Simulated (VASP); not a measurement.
# Ba16Cu (a cell with a defect) in VASP: relaxation of the atoms with LDA

Aim: the relaxation of the atoms of Ba16Cu (a cell with a defect) with LDA.

Everything below comes from runs of VASP 6.6.1. Logs are shortened: lines on timing, memory, paths and dates and some standing lists are left out, and cuts for length are marked.

### 1 The cell of the first run

The cell holds a defect, 17 atoms: a = 10.040 Å, b = 10.040 Å, c = 10.040 Å, α = 90.00°, β = 90.00°, γ = 90.00°.

### 2 Relaxation of the atoms, LDA

Contents of INCAR:

```
SYSTEM = Ba16Cu
PREC = Accurate
ENCUT = 520
EDIFF = 1E-6
ISMEAR = -1
SIGMA = 0.15
LREAL = Auto
LASPH = .TRUE.
NELM = 60
ALGO = Normal
ISIF = 2
LWAVE = .FALSE.
LCHARG = .FALSE.
IBRION = 2
NSW = 45
EDIFFG = -0.08
```

Contents of KPOINTS:

```
regular mesh
0
G
  1 1 1
  0 0 0
```

Contents of POSCAR:

```
Ba16Cu
1.0
   10.0400000000      0.0000000000      0.0000000000
    0.0000000000     10.0400000000      0.0000000000
    0.0000000000      0.0000000000     10.0400000000
Ba Cu
16 1
Direct
    0.0000000000      0.0000000000      0.0000000000
    0.5000000000      0.0000000000      0.0000000000
    0.0000000000      0.5000000000      0.0000000000
    0.0000000000      0.0000000000      0.5000000000
    0.2500000000      0.2500000000      0.2500000000
    0.5000000000      0.5000000000      0.0000000000
    0.5000000000      0.0000000000      0.5000000000
    0.7500000000      0.2500000000      0.2500000000
    0.0000000000      0.5000000000      0.5000000000
    0.2500000000      0.7500000000      0.2500000000
    0.2500000000      0.2500000000      0.7500000000
    0.5000000000      0.5000000000      0.5000000000
    0.7500000000      0.7500000000      0.2500000000
    0.7500000000      0.2500000000      0.7500000000
    0.2500000000      0.7500000000      0.7500000000
    0.7500000000      0.7500000000      0.7500000000
    0.2496539000      0.1237175000     -0.0051173000
```

Potentials or basis: VASP PAW LDA potentials, release 64 (Ba_sv, Cu).

Run with:

```
$ cat potpaw_LDA.64/Ba_sv/POTCAR potpaw_LDA.64/Cu/POTCAR > POTCAR
$ mpirun -np 1 vasp_gam > vasp.out
```

OUTCAR:

```text
SYSTEM = Ba16Cu
   PREC = Accurate
   ENCUT = 520
   EDIFF = 1E-6
   ISMEAR = -1
   LREAL = Auto
   LASPH = .TRUE.
   NELM = 60
   ISIF = 2
   IBRION = 2
   NSW = 45
   EDIFFG = -0.08

 ion  position               nearest neighbor table
   1  0.000  0.000  0.000-  17 2.80   8 4.35  10 4.35  11 4.35  13 4.35  14 4.35  15 4.35  16 4.35
                             5 4.35
   2  0.500  0.000  0.000-  17 2.80   8 4.35  10 4.35  11 4.35  13 4.35  14 4.35  15 4.35  16 4.35
                             5 4.35
   3  0.000  0.500  0.000-   5 4.35   8 4.35  10 4.35  11 4.35  13 4.35  14 4.35  15 4.35  16 4.35

   4  0.000  0.000  0.500-   5 4.35   8 4.35  10 4.35  11 4.35  13 4.35  14 4.35  15 4.35  16 4.35

   5  0.250  0.250  0.250-  17 2.86   2 4.35   3 4.35   4 4.35   6 4.35   7 4.35   9 4.35  12 4.35
                             1 4.35
   6  0.500  0.500  0.000-   5 4.35   8 4.35  10 4.35  11 4.35  13 4.35  14 4.35  15 4.35  16 4.35
[... 15 lines left out ...]
  14  0.750  0.250  0.750-   1 4.35   2 4.35   3 4.35   4 4.35   6 4.35   7 4.35   9 4.35  12 4.35

  15  0.250  0.750  0.750-   1 4.35   2 4.35   3 4.35   4 4.35   6 4.35   7 4.35   9 4.35  12 4.35

  16  0.750  0.750  0.750-   1 4.35   2 4.35   3 4.35   4 4.35   6 4.35   7 4.35   9 4.35  12 4.35

  17  0.250  0.124  0.995-  11 2.77   1 2.80   2 2.80   5 2.86

  LATTYP: Found a simple cubic cell.
 ALAT       =    10.0400000000

  Lattice vectors:

 A1 = (  10.0400000000,   0.0000000000,   0.0000000000)
 A2 = (   0.0000000000,  10.0400000000,   0.0000000000)
 A3 = (   0.0000000000,   0.0000000000,  10.0400000000)

Analysis of symmetry for initial positions (statically):
=====================================================================
 Subroutine PRICEL returns:
 Original cell was already a primitive cell.

 Routine SETGRP: Setting up the symmetry group for a
 simple cubic supercell.

 Subroutine GETGRP returns: Found  1 space group operations
 (whereof  1 operations were pure point group operations)
 out of a pool of 48 trial point group operations.

The static configuration has the point symmetry C_1 .

Analysis of symmetry for dynamics (positions and initial velocities):
=====================================================================
 Subroutine PRICEL returns:
 Original cell was already a primitive cell.

 Routine SETGRP: Setting up the symmetry group for a
 simple cubic supercell.

 Subroutine GETGRP returns: Found  1 space group operations
 (whereof  1 operations were pure point group operations)
 out of a pool of 48 trial point group operations.

The dynamic configuration has the point symmetry C_1 .

 Subroutine INISYM returns: Found  1 space group operations
 (whereof  1 operations are pure point group operations),
 and found     1 'primitive' translations

----------------------------------------------------------------------------------------

                                     Primitive cell

  volume of cell :    1012.0481

  direct lattice vectors                    reciprocal lattice vectors
    10.040000000  0.000000000  0.000000000     0.099601594  0.000000000  0.000000000
     0.000000000 10.040000000  0.000000000     0.000000000  0.099601594  0.000000000
     0.000000000  0.000000000 10.040000000     0.000000000  0.000000000  0.099601594

  length of vectors
    10.040000000 10.040000000 10.040000000     0.099601594  0.099601594  0.099601594

  position of ions in fractional coordinates (direct lattice)
     0.000000000  0.000000000  0.000000000
     0.500000000  0.000000000  0.000000000
     0.000000000  0.500000000  0.000000000
     0.000000000  0.000000000  0.500000000
     0.250000000  0.250000000  0.250000000
     0.500000000  0.500000000  0.000000000
[... 9 lines left out ...]
     0.750000000  0.750000000  0.750000000
     0.249653900  0.123717500  0.994882700

  ion indices of the primitive-cell ions
   primitive index   ion index
                 1           1
                 2           2
                 3           3
                 4           4
                 5           5
                 6           6
[... 9 lines left out ...]
                16          16
                17          17

----------------------------------------------------------------------------------------

 KPOINTS: regular mesh

Automatic generation of k-mesh.
 Grid dimensions read from file:
 generate k-points for:    1    1    1

 Generating k-lattice:

  Cartesian coordinates                     Fractional coordinates (reciprocal lattice)
     0.099601594  0.000000000  0.000000000     1.000000000  0.000000000  0.000000000
     0.000000000  0.099601594  0.000000000     0.000000000  1.000000000  0.000000000
     0.000000000  0.000000000  0.099601594     0.000000000  0.000000000  1.000000000

  Length of vectors
     0.099601594  0.099601594  0.099601594

  Shift w.r.t. Gamma in fractional coordinates (k-lattice)
     0.000000000  0.000000000  0.000000000

 Subroutine IBZKPT returns following result:
 ===========================================

 Found      1 irreducible k-points:

 Following reciprocal coordinates:
            Coordinates               Weight
  0.000000  0.000000  0.000000      1.000000
   k-points           NKPTS =      1   k-points in BZ     NKDIM =      1   number of bands    NBANDS=    102
   number of dos      NEDOS =    301   number of ions     NIONS =     17
   total plane-waves  NPLWV = 512000
   dimension x,y,z NGX =    80 NGY =   80 NGZ =   80
   dimension x,y,z NGXF=   160 NGYF=  160 NGZF=  160
   ions per type =              16   1
   NGX,Y,Z   is equivalent  to a cutoff of  13.25, 13.25, 13.25 a.u.
   NGXF,Y,Z  is equivalent  to a cutoff of  26.49, 26.49, 26.49 a.u.
 SYSTEM =  Ba16Cu
   PREC   = accura    normal or accurate (medium, high low for compatibility)
   ISTART =      0    job   : 0-new  1-cont  2-samecut
   ICHARG =      2    charge: 1-file 2-atom 10-const
   ISPIN  =      1    spin polarized calculation?
   LNONCOLLINEAR =      F non collinear calculations
   LSORBIT =      F    spin-orbit coupling
   LASPH  =      T    aspherical Exc in radial PAW
   ENCUT  =  520.0 eV  38.22 Ry    6.18 a.u.  18.67 18.67 18.67*2*pi/ulx,y,z
   NELM   =     60;   NELMIN=  2; NELMDL= -5     # of ELM steps
   EDIFF  = 0.1E-05   stopping-criterion for ELM
   LREAL  =      T    real-space projection
   EDIFFG = -.8E-01   stopping-criterion for IOM
   NSW    =     45    number of steps for IOM
   IBRION =      2    ionic relax: 0-MD 1-quasi-New 2-CG
   NFREE  =      1    steps in history (QN), initial steepest desc. (CG)
   ISIF   =      2    stress and relaxation
   ISYM   =      2    0-nonsym 1-usesym 2-fastsym
   POTIM  = 0.5000    time-step for ionic-motion
   TEBEG  =    0.0;   TEEND  =   0.0 temperature during run
   PSTRESS=    0.0 pullay stress
   NELECT =     171.0000    total number of electrons
   NUPDOWN=      -1.0000    fix difference up-down
   EMIN   =  10.00;   EMAX   =-10.00  energy-range for DOS
   EFERMI =   0.00;   METHOD = LEGACY
   ISMEAR =    -1;   SIGMA  =   0.15  broadening in eV -4-tet -1-fermi 0-gaus
   EFERMI_NEDOS =   21; number of points for ismear=-14 and -15
   IALGO  =     38    algorithm
   IMIX   =      4    mixing-type and parameters
     AMIX     =   0.40;   BMIX     =  1.00
     AMIX_MAG =   1.60;   BMIX_MAG =  1.00
  volume/ion in A,a.u.               =      59.53       401.74
  Fermi-wavevector in a.u.,A,eV,Ry     =   0.905051  1.710299 11.144773  0.819118
  Thomas-Fermi vector in A             =   2.028572
   LORBIT       =      0    0 simple, 1 ext, 2 COOP (PROOUT), +10 PAW based schemes
   GGA     = CA    functional components
   LHFCALC =     F    Hartree Fock is set to
   AEXX    =    0.0000 exact exchange contribution
   IVDW    =     0    specifies the selected vdW correction
   LEPSILON=     F    determine dielectric tensor
   LRPA    =     F    only Hartree local field effects (RPA)
 conjugate gradient relaxation of ions
 non-spin polarized calculation
  energy-cutoff  :      520.00
  volume of cell :     1012.05
 maximum number of plane-waves:     13601
 NGX is ok and might be reduce to    80
   NGX = 37   NGY = 37   NGZ = 37

--------------------------------------- Ionic step        1  -------------------------------------------

 number of electron     170.9999993 magnetization

 Free energy of the ion-electron system (eV)
  ---------------------------------------------------
  ext. energy  EPLUGINS =         0.00000000
  ---------------------------------------------------
  free energy    TOTEN  =       -43.44949067 eV

  energy without entropy =      -42.10990882  energy(sigma->0) =      -42.77969975

------------------------ aborting loop because EDIFF is reached ----------------------------------------

  FORCE on cell =-STRESS in cart. coord.  units (eV):
  Direction    XX          YY          ZZ          XY          YZ          ZX
  --------------------------------------------------------------------------------------
  -------------------------------------------------------------------------------------
  Total      -10.0495728    -13.0391203    -10.1937627      0.0242812     -0.3564670     -0.0016500
  in kB      -15.9095188    -20.6422834    -16.1377864      0.0384397     -0.5643243     -0.0026122
  external PRESSURE =     -17.5631962 kB  Pullay stress =       0.0000000 kB
[... 291 lines left out ...]
  energy  without entropy=      -42.2975918414  energy(sigma->0) =      -42.97203816

--------------------------------------- Ionic step        7  -------------------------------------------

 number of electron     170.9999996 magnetization

 Free energy of the ion-electron system (eV)
  ---------------------------------------------------
  ext. energy  EPLUGINS =         0.00000000
  ---------------------------------------------------
  free energy    TOTEN  =       -43.66710416 eV

  energy without entropy =      -42.33117683  energy(sigma->0) =      -42.99914050

 E-fermi :   1.6817     XC(G=0):  -7.7025

 val. band max:        1.6808470910   @ k =   0.0000   0.0000   0.0000
 cond. band min:       1.9370138521   @ k =   0.0000   0.0000   0.0000
 fundamental gap:      0.2561667612
 Fermi energy:         1.6817294351

 k-point     1 :       0.0000    0.0000    0.0000
  band No.  band energies     occupation
      1     -27.3313      2.00000
      2     -27.3131      2.00000
      3     -27.3121      2.00000
      4     -27.3102      2.00000
      5     -27.2944      2.00000
      6     -27.2796      2.00000
[... 89 lines left out ...]
     96       2.1787      0.07026
     97       2.2103      0.05727
 [bands above 97 left out]

------------------------ aborting loop because EDIFF is reached ----------------------------------------

  FORCE on cell =-STRESS in cart. coord.  units (eV):
  Direction    XX          YY          ZZ          XY          YZ          ZX
  --------------------------------------------------------------------------------------
  -------------------------------------------------------------------------------------
  Total      -11.9029410    -14.1606271    -11.9634453      0.0101497     -0.1440363     -0.0005146
  in kB      -18.8435934    -22.4177453    -18.9393779      0.0160681     -0.2280245     -0.0008147
  external PRESSURE =     -20.0669055 kB  Pullay stress =       0.0000000 kB
[... 32 lines left out ...]
  FREE ENERGIE OF THE ION-ELECTRON SYSTEM (eV)
  ---------------------------------------------------
  free  energy   TOTEN  =       -43.6671041602 eV

  energy  without entropy=      -42.3311768341  energy(sigma->0) =      -42.99914050

 reached required accuracy - stopping structural energy minimisation
```

Run time: 8.7 min. Hardware: 1 thread of AMD EPYC 7R43 (Zen 3), shared host; peak memory 0.69 GiB.

Results:

* Free energy: -43.6671 eV
* Energy gained by relaxing: 12.8 meV/atom
* Ionic steps: 7
* Pressure after relaxing: -2.0 GPa
* Largest force after relaxing: 0.068 eV/Å

Forces in eV/Å, atoms in the order of the input:
```
Ba   0.005  0.027  0.002
Ba  -0.010  0.030  0.002
Ba   0.022 -0.048  0.002
Ba  -0.043 -0.016  0.000
Ba   0.000 -0.048 -0.046
Ba  -0.022 -0.048  0.002
Ba   0.043 -0.017  0.000
Ba   0.000  0.018  0.043
Ba   0.002  0.052  0.004
Ba   0.000  0.047 -0.023
Ba   0.000 -0.008 -0.031
Ba  -0.003  0.052  0.004
Ba   0.000 -0.051 -0.003
Ba   0.000  0.016 -0.043
Ba   0.000  0.055  0.027
Ba   0.000 -0.056 -0.006
Cu   0.005 -0.006  0.067
```

Stress tensor (GPa, compression positive):
```
-1.88  0.00  0.00
 0.00 -2.24 -0.02
 0.00 -0.02 -1.89
```

The path:
```tsv
step	energy change (eV)	largest force (eV/Å)	pressure (GPa)
1	0.0000	0.7544	-1.76
2	-0.0735	0.5357	-1.81
3	-0.1816	0.1341	-1.96
4	-0.1857	0.1154	-1.98
5	-0.1858	0.1159	-1.98
6	-0.1970	0.1000	-1.99
7	-0.2176	0.0678	-2.01
```

Final structure:
```
Ba Cu
1.0
    10.04000    0.00000    0.00000
     0.00000   10.04000    0.00000
     0.00000    0.00000   10.04000
Ba Cu
16 1
Direct
  0.98651 0.99125 0.00018
  0.51345 0.99127 0.00017
  0.00245 0.49412 0.99981
  0.99655 0.99778 0.49994
  0.25000 0.25834 0.26242
  0.49754 0.49414 0.99981
  0.50344 0.99779 0.49994
  0.75000 0.25219 0.25336
  0.99738 0.50360 0.49953
  0.24999 0.75597 0.24720
  0.25001 0.25878 0.73687
  0.50263 0.50361 0.49953
  0.74997 0.74623 0.25284
  0.75000 0.25232 0.74644
  0.24999 0.75621 0.75263
  0.74997 0.74638 0.74735
  0.24978 0.12373 0.99686
```

Caveat: the k points lie up to 0.63 Å⁻¹ apart; spin-orbit coupling is left out, which moves the levels of the heavy elements; the relaxation stopped at a loose force limit of 0.08 eV/Å, so its end isn't a converged minimum.

Refining the calculation:

There is a warning in the output of the VASP run above:

```
Your highest band is occupied at some k-points! Unless you are
performing a calculation for an insulator or semiconductor, without
unoccupied bands, you have included TOO FEW BANDS!! Please increase
the parameter NBANDS in file INCAR to ensure that the highest band
is unoccupied at all k-points. It is always recommended to include
a few unoccupied bands to accelerate the convergence of
molecular-dynamics runs (even for insulators or semiconductors),
since the presence of unoccupied bands improves wavefunction
prediction and helps to suppress 'band-crossings'.
```

With 102 bands the highest one wasn't always empty. A run without an empty band can't tell whether further states should be occupied, and if they should, its results are off.

The run was repeated with this line in the INCAR, all else as before:

```
NBANDS = 143
```

The warning no longer appears.

|  | first run | second run |
| --- | --- | --- |
| energy per atom, σ → 0 (eV) | -2.5294 | -2.5292 |
| pressure (GPa) | -2.01 | -2.00 |

Here the values hardly move, which could only be known by checking.

Both runs used VASP 6.6.1, the later one in a build with local bug fixes. The second took 10 min on one core of an Intel Xeon 6975P-C, on a shared host.
